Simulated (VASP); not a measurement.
The system is As5S.

```
As S
1.0
     3.59346    0.00000    0.00000
    -1.79673    3.11203    0.00000
     0.00000    0.00000   17.04440
As S
5 1
Direct
  0.66667 0.33333 0.85337
  0.00000 0.00000 0.67605
  0.66667 0.33333 0.50000
  0.00000 0.00000 0.32395
  0.66667 0.33333 0.14663
  0.00000 0.00000 0.00000
```

* Program: VASP 6.6.1
* Task: relaxation of cell and atoms
* Functional: PBE
* Potentials or basis: VASP PAW PBE potentials, release 64 (As, S)
* Cutoff: 600 eV
* k mesh: 6 × 6 × 1
* Occupations: gaussian, width 0.1 eV
* Spin: no spin polarisation

At the start: pressure -13.1 GPa; volume 31.77 Å³/atom.

Problem. How do energy, volume and symmetry change on relaxing?

Solution. Over 31 steps the energy falls by 917.7 meV/atom and the volume is 20.88 Å³/atom (-34.3 %); space group P-6m2 (No. 187, to 0.05 Å).

The path:
| step | energy change (eV) | largest force (eV/Å) | pressure (GPa) | volume (Å³) |
| --- | --- | --- | --- | --- |
| 1 | 0.0000 | 0.7415 | -13.15 | 190.61 |
| 2 | -4.9103 | 0.4005 | -7.46 | 127.36 |
| 3 | -5.2742 | 0.1682 | -1.06 | 114.80 |
| 4 | -5.2796 | 0.1256 | 0.21 | 112.98 |
| 5 | -5.2819 | 0.1636 | 0.25 | 113.03 |
| 6 | -5.2910 | 0.2862 | 0.35 | 113.20 |
| 7 | -5.3182 | 0.3054 | 0.56 | 113.54 |
| 8 | -5.3287 | 0.2458 | 1.19 | 114.19 |
| 9 | -5.3293 | 0.2518 | 1.19 | 114.23 |
| 10 | -5.3311 | 0.2700 | 1.16 | 114.34 |
| 11 | -5.3355 | 0.3049 | 1.10 | 114.56 |
| 12 | -5.3470 | 0.3427 | 0.98 | 115.02 |
| 13 | -5.3689 | 0.3264 | 0.92 | 115.92 |
| 14 | -5.3708 | 0.4719 | 1.28 | 117.75 |
| 15 | -5.3775 | 0.3143 | 1.08 | 116.85 |
| 16 | -5.3819 | 0.3128 | 0.81 | 117.19 |
| 17 | -5.3910 | 0.3090 | 0.05 | 118.23 |
| 18 | -5.3912 | 0.3002 | -1.34 | 120.32 |
| 19 | -5.3940 | 0.3048 | -0.70 | 119.30 |
| 20 | -5.3991 | 0.2831 | -0.61 | 119.18 |
| 21 | -5.4113 | 0.2129 | -0.34 | 118.82 |
| 22 | -5.4210 | 0.0851 | 0.27 | 118.10 |
| 23 | -5.4293 | 0.1459 | 0.22 | 118.28 |
| 24 | -5.4341 | 0.2598 | 0.17 | 118.50 |
| 25 | -5.4416 | 0.2700 | 0.15 | 118.92 |
| 26 | -5.4656 | 0.2505 | 0.11 | 120.16 |
| 27 | -5.4964 | 0.1512 | 0.36 | 122.67 |
| 28 | -5.5000 | 0.0742 | 0.57 | 123.74 |
| 29 | -5.5053 | 0.0682 | 0.20 | 125.26 |
| 30 | -5.5054 | 0.0513 | 0.24 | 125.05 |
| 31 | -5.5061 | 0.0170 | 0.00 | 125.30 |

Final structure:
```
As S
1.0
     3.05047    0.00000    0.00000
    -1.52524    2.64179    0.00000
     0.00000    0.00000   15.54805
As S
5 1
Direct
  0.66667 0.33333 0.87903
  0.00000 0.00000 0.64686
  0.66667 0.33333 0.50000
  0.00000 0.00000 0.35314
  0.66667 0.33333 0.12097
  0.00000 0.00000 0.00000
```

Caveat: the k points lie up to 0.40 Å⁻¹ apart in the final cell; the volume moved by over 15 % at a fixed basis, so the end points are rough; this functional lacks dispersion, which binds the layers, so the pressure and a relaxed spacing across them are unreliable.

Run time: the PBE cell relaxation behind this (6 atoms in its input) took 9.6 min of wall time on one MPI rank of Intel Xeon 6975P-C (Granite Rapids). Launch command: `mpirun -np 1 vasp_std > vasp.out`. The host was shared with other jobs.

A closer look at the VASP input:

There is a warning in the output of the VASP run above:

```
Your highest band is occupied at some k-points! Unless you are
performing a calculation for an insulator or semiconductor, without
unoccupied bands, you have included TOO FEW BANDS!! Please increase
the parameter NBANDS in file INCAR to ensure that the highest band
is unoccupied at all k-points. It is always recommended to include
a few unoccupied bands to accelerate the convergence of
molecular-dynamics runs (even for insulators or semiconductors),
since the presence of unoccupied bands improves wavefunction
prediction and helps to suppress 'band-crossings'.
```

With 19 bands the highest one wasn't always empty. A run without an empty band can't tell whether further states should be occupied, and if they should, its results are off.

The run was repeated with this line in the INCAR, and nothing else changed:

```
NBANDS = 27
```

The warning no longer appears.

|  | first run | second run |
| --- | --- | --- |
| energy per atom, σ → 0 (eV) | -4.0624 | -4.0672 |
| relaxed volume per atom (Å³) | 20.88 | 20.79 |
| relaxed length of the first cell vector (Å) | 3.050 | 3.070 |
| relaxed length of the third cell vector (Å) | 15.548 | 15.284 |

With the change the energy per atom falls by 0.0048 eV. As far as this setting goes, the second run's values are the better ones. But the second run ends far from its input cell, whose plane waves it kept, so it should be relaxed again from there. The other settings and the input cell are as before, and weren't tested.

Both runs used VASP 6.6.1, the later one in a build with local bug fixes that don't change this comparison. The second took 11 min on one core of an Intel Xeon 6975P-C, on a shared host.
